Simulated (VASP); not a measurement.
A run of VASP 6.6.1 is set up as follows.

File POSCAR:

```
CdO
1.0
    0.0000000000      2.3481500000      2.3481500000
    2.3481500000      0.0000000000      2.3481500000
    2.3481500000      2.3481500000      0.0000000000
Cd O
1 1
Direct
    0.9732414900      0.0587131800      0.0930663700
    0.5267585100      0.4412868200      0.4069336300
```

File INCAR.step1:

```
PREC     = Accurate       # precision mode
ENCUT    = 500            # plane-wave cutoff, eV
EDIFF    = 1E-8           # SCF threshold, eV
ISMEAR   = 0              # smearing method
SIGMA    = 0.01           # smearing width, eV
LREAL    = F              # projectors in reciprocal space
LASPH    = T              # aspherical terms in the spheres
NELM     = 60             # most SCF steps
ALGO     = Fast           # electronic algorithm
LWAVE    = T              # write WAVECAR
LCHARG   = F              # write CHGCAR
GGA      = PE             # functional
```

File INCAR.step2:

```
PREC     = Accurate       # precision mode
ENCUT    = 500            # plane-wave cutoff, eV
EDIFF    = 1E-8           # SCF threshold, eV
ISMEAR   = 0              # smearing method
SIGMA    = 0.01           # smearing width, eV
LREAL    = F              # projectors in reciprocal space
LASPH    = T              # aspherical terms in the spheres
NELM     = 1              # most SCF steps
ALGO     = Exact          # electronic algorithm
LWAVE    = T              # write WAVECAR
LCHARG   = F              # write CHGCAR
GGA      = PE             # functional
NBANDS   = 255            # bands
LOPTICS  = T              # frequency-dependent dielectric function
ISTART   = 1
```

INCAR.step3

```
PREC     = Accurate       # precision mode
ENCUT    = 500            # plane-wave cutoff, eV
EDIFF    = 1E-8           # SCF threshold, eV
ISMEAR   = 0              # smearing method
SIGMA    = 0.01           # smearing width, eV
LREAL    = F              # projectors in reciprocal space
LASPH    = T              # aspherical terms in the spheres
ALGO     = EVGW0          # electronic algorithm
LWAVE    = F              # write WAVECAR
LCHARG   = F              # write CHGCAR
GGA      = PE             # functional
NELMGW   = 1            
NBANDS   = 255            # bands
ENCUTGW  = 200            # cutoff of the response function
NOMEGA   = 48             # frequency points
PRECFOCK = Fast         
ISTART   = 1            
NBANDSGW = 17
```

File KPOINTS:

```
Automatic mesh
0
Gamma
  5 5 5
```

Potentials or basis: VASP PAW PBE potentials, release 64 (Cd_GW, O_GW).

The run is started by

```sh
$ cat potpaw_PBE.64/Cd_GW/POTCAR potpaw_PBE.64/O_GW/POTCAR > POTCAR
$ cp INCAR.step1 INCAR
$ mpirun -np 1 vasp_std > vasp.out
$ cp INCAR.step2 INCAR
$ mpirun -np 1 vasp_std > vasp.out
$ cp INCAR.step3 INCAR
$ mpirun -np 1 vasp_std > vasp.out
```

**Question.** What does it give for the quasiparticle gap?

**Answer.** 1.18 eV.

**Question.** What does it give for the least direct quasiparticle gap?

**Answer.** 1.51 eV.

**Question.** Estimate the band gap on the k mesh, mean-field level.

**Answer.** 0.51 eV, indirect (least direct gap 0.96 eV).

Caveat: the k mesh is coarse (spacing up to 0.46 Å⁻¹), so the values aren't converged; screening cutoff and mesh are small and nothing is extrapolated, so the quasiparticle values aren't converged; an odd mesh through Γ misses points on the zone boundary, where band edges often lie.

Cost: the VASP run behind this (2 atoms in its input) took 33 min of wall time on one MPI rank of Intel Xeon 6975P-C (Granite Rapids). The host was shared, so the time is rough.

A second look at the settings:

There is a warning in the output of the VASP run above:

```
Automatic setting of frequency mesh for GW failed. Frequency mesh
properly not suitable for determining QP energies. Consider
increasing number of kpoints.
```

The frequency grid, with NOMEGA = 48 and OMEGAMAX left to VASP, is too coarse for a Kohn–Sham gap of 0.51 eV. The warning speaks of k-points, but it appears when OMEGAMAX/NOMEGA is more than about half the Kohn–Sham gap, and a denser frequency grid ends it on the same k mesh.

The run was repeated with these lines in the INCAR, all else as before:

```
NOMEGA = 128
OMEGAMAX = 30
```

The warning no longer appears. A third run, with NOMEGA = 224, tests whether that is enough.

|  | first run | second run | third run |
| --- | --- | --- | --- |
| quasiparticle gap (eV) | 1.18 | 1.16 | 1.14 |
| least direct quasiparticle gap (eV) | 1.51 | 1.49 | 1.47 |

Here the coarse grid did little harm: the three values of the gap lie within 0.04 eV, and those of the direct gap within 0.04 eV. That could only be known by checking. The k mesh, the bands and the response cutoff are unchanged, so this says nothing about their convergence.

All runs used VASP 6.6.1, the later ones in a build with local bug fixes that don't change this comparison. The second took 58 min on one core of an Intel Xeon 6975P-C, on a shared host.
